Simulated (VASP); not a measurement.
The system is Ir.

```
Ir
1.0
     2.96859    0.00000    0.00000
    -1.48429    2.57087    0.00000
     0.00000    0.00000    8.08518
Ir
4
Direct
  0.00000 0.00000 0.25000
  0.00000 0.00000 0.75000
  0.33333 0.66667 0.75000
  0.66667 0.33333 0.25000
```

- Program: VASP 6.6.1
- Task: relaxation of cell and atoms
- Functional: PBE
- Potentials or basis: VASP PAW PBE potentials, release 64 (Ir)
- Cutoff: 600 eV
- k mesh: 6 × 6 × 2
- Occupations: gaussian, width 0.1 eV
- Spin: no spin polarisation

At the start: pressure 423.7 GPa; volume 15.43 Å³/atom.

Where does the relaxation end?

Over 31 steps the energy falls by 16958.3 meV/atom and the volume is 19.13 Å³/atom (+24.0 %); space group P6_3/mmc (No. 194, to 0.05 Å).

Step by step:
| step | energy change (eV) | largest force (eV/Å) | pressure (GPa) | volume (Å³) |
| --- | --- | --- | --- | --- |
| 1 | 0.0000 | 0.0000 | 423.71 | 61.70 |
| 2 | 227.8108 | 0.0000 | -39.10 | 970.40 |
| 3 | -30.5333 | 0.0000 | -31.85 | 321.25 |
| 4 | -49.0750 | 0.0000 | -16.98 | 231.10 |
| 5 | -54.5859 | 0.0000 | -16.40 | 190.58 |
| 6 | -64.3525 | 0.0000 | -2.01 | 117.26 |
| 7 | -64.3245 | 0.0000 | 2.66 | 113.91 |
| 8 | -64.3585 | 0.0000 | -0.34 | 115.97 |
| 9 | -64.3818 | 0.0000 | -0.32 | 114.29 |
| 10 | -64.4873 | 0.0000 | -0.23 | 109.24 |
| 11 | -64.9803 | 0.0000 | -0.22 | 99.14 |
| 12 | -66.9031 | 0.0000 | 7.94 | 78.87 |
| 13 | 20.1816 | 0.0000 | 768.32 | 38.13 |
| 14 | -66.9748 | 0.0000 | 8.72 | 78.13 |
| 15 | -67.0764 | 0.0000 | 26.03 | 70.34 |
| 16 | -67.1566 | 0.0000 | 16.46 | 73.82 |
| 17 | -67.1595 | 0.0000 | 18.60 | 72.97 |
| 18 | -67.2767 | 0.0000 | 15.21 | 73.73 |
| 19 | -67.5196 | 0.0000 | 6.39 | 76.04 |
| 20 | -67.5984 | 0.0000 | -7.05 | 80.77 |
| 21 | -67.6242 | 0.0000 | -3.45 | 79.29 |
| 22 | -67.6245 | 0.0000 | -2.96 | 79.11 |
| 23 | -67.6448 | 0.0000 | -2.78 | 78.90 |
| 24 | -67.7025 | 0.0000 | -2.14 | 78.28 |
| 25 | -67.7999 | 0.0000 | -0.31 | 76.99 |
| 26 | -67.7044 | 0.0000 | 6.46 | 74.29 |
| 27 | -67.8270 | 0.0000 | 0.99 | 76.29 |
| 28 | -67.8296 | 0.0000 | 1.70 | 75.97 |
| 29 | -67.8327 | 0.0000 | 0.15 | 76.50 |
| 30 | -67.8328 | 0.0000 | 0.34 | 76.43 |
| 31 | -67.8331 | 0.0000 | 0.13 | 76.52 |

Final structure:
```
CELL_PARAMETERS angstrom
4.31145 0.00000 0.00000
-2.15573 3.73383 0.00000
0.00000 0.00000 4.75338
ATOMIC_POSITIONS crystal
Ir 0.00000 0.00000 0.25000
Ir 0.00000 0.00000 0.75000
Ir 0.33333 0.66667 0.75000
Ir 0.66667 0.33333 0.25000
```

Caveat: the k points lie up to 0.66 Å⁻¹ apart in the final cell; the volume moved by over 15 % at a fixed basis, so the end points are rough.

Cost: the PBE cell relaxation behind this (4 atoms in its input) took 8.9 min of wall time on one MPI rank of Intel Xeon Platinum 8488C (Sapphire Rapids). Launch command: `mpirun -np 1 vasp_std > vasp.out`. The host was shared with other jobs.

Checking the settings:

There is a warning in the output of the VASP run above:

```
Your highest band is occupied at some k-points! Unless you are
performing a calculation for an insulator or semiconductor, without
unoccupied bands, you have included TOO FEW BANDS!! Please increase
the parameter NBANDS in file INCAR to ensure that the highest band
is unoccupied at all k-points. It is always recommended to include
a few unoccupied bands to accelerate the convergence of
molecular-dynamics runs (even for insulators or semiconductors),
since the presence of unoccupied bands improves wavefunction
prediction and helps to suppress 'band-crossings'.
```

With 22 bands the highest one wasn't always empty. A run without an empty band can't tell whether further states should be occupied, and if they should, its results are off.

The run was repeated with this line in the INCAR, and nothing else changed:

```
NBANDS = 31
```

The warning no longer appears.

|  | first run | second run |
| --- | --- | --- |
| relaxed volume per atom (Å³) | 19.13 | 19.15 |
| relaxed length of the first cell vector (Å) | 4.311 | 4.312 |
| relaxed length of the third cell vector (Å) | 4.753 | 4.757 |

Here the values hardly move, which could only be known by checking.

Both runs used VASP 6.6.1, the later one in a build with local bug fixes. The second took 11 min on one core of an Intel Xeon 6975P-C, on a shared host.
